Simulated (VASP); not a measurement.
Runs of VASP 6.6.1 on Si5Ge. The structure is that of space group P-6m2 (No. 187), or close to it. The cells are those of the table. 

| task | cell | k mesh | cutoff (eV) | gap on the mesh (eV) | pressure (GPa) | relaxed volume (Å³/atom) | largest force (eV/Å) |
| --- | --- | --- | --- | --- | --- | --- | --- |
| relaxation of cell and atoms | relaxed from a = 2.925, b = 2.925, c = 12.730 Å, angles 90.0, 90.0, 120.0°, 6 atoms | 12 × 12 × 4 | 600 | - | 0.0 | 15.57 | - |
| relaxation of cell and atoms | relaxed from a = 2.828, b = 2.828, c = 13.756 Å, angles 90.0, 90.0, 120.0°, 6 atoms | 6 × 6 × 2 | 600 | - | -0.1 | 15.77 | 0.02 |
| single point | a = 2.925, b = 2.925, c = 12.730 Å, angles 90.0, 90.0, 120.0°, 6 atoms | 6 × 6 × 2 | 520 | none | -0.1 | - | - |
| single point | a = 2.817, b = 2.817, c = 13.447 Å, angles 90.0, 90.0, 120.0°, 6 atoms | 12 × 12 × 4 | 520 | none | 0.0 | - | - |
| single point | a = 2.828, b = 2.828, c = 13.756 Å, angles 90.0, 90.0, 120.0°, 6 atoms | 6 × 6 × 2 | 520 | none | (a) | - | (b) |
| single point | a = 2.760, b = 2.760, c = 13.955 Å, angles 90.0, 90.0, 120.0°, 6 atoms | 18 × 18 × 4 | 520 | none | 0.0 | - | 0.01 |

Alike in all rows: level PBE; potentials or basis VASP PAW PBE potentials, release 64 (Si, Ge_d); no spin polarisation; smearing gaussian 0.1 eV.

Problem. Fill in the values left out.

Solution. (a) -2.0; (b) 0.59.

Caveats: some runs use coarse meshes; the bands computed are all filled at some k points, so no gap is given (some runs).

A k mesh can miss the band edges, and the runs leave out spin-orbit coupling on Ge.

A gap of «none» marks levels without a gap at the run's occupations.

Wall times with 6 atoms in the input: PBE single point (4 runs), 21 s to 3.2 min each; PBE cell relaxation (2 runs), 5 to 14 min each. They ran on one MPI rank of Intel Xeon 6975P-C (Granite Rapids). Launch command: `mpirun -np 1 vasp_std > vasp.out`. Each time covers all that its run computed. The hosts were shared with other jobs, which can slow a run.

A second look at the settings:

There is a warning in the output of one of the VASP runs behind these results (Si5Ge, PBE, 12×12×4 mesh):

```
Your highest band is occupied at some k-points! Unless you are
performing a calculation for an insulator or semiconductor, without
unoccupied bands, you have included TOO FEW BANDS!! Please increase
the parameter NBANDS in file INCAR to ensure that the highest band
is unoccupied at all k-points. It is always recommended to include
a few unoccupied bands to accelerate the convergence of
molecular-dynamics runs (even for insulators or semiconductors),
since the presence of unoccupied bands improves wavefunction
prediction and helps to suppress 'band-crossings'.
```

With 21 bands the highest one wasn't always empty. A run without an empty band can't tell whether further states should be occupied, and if they should, its results are off.

The run was repeated with this line in the INCAR, and nothing else changed:

```
NBANDS = 30
```

The warning no longer appears.

|  | first run | second run |
| --- | --- | --- |
| energy per atom, σ → 0 (eV) | -4.7356 | -4.7623 |
| relaxed volume per atom (Å³) | 15.57 | 15.40 |

The two relaxations end in noticeably different cells, so the difference may come largely from reaching another minimum, and not from the setting alone. The second run's values belong to that other cell.

Both runs used VASP 6.6.1, the later one in a build with local bug fixes that don't change this comparison. The second took 30 min on one core of an Intel Xeon 6975P-C, on a shared host.
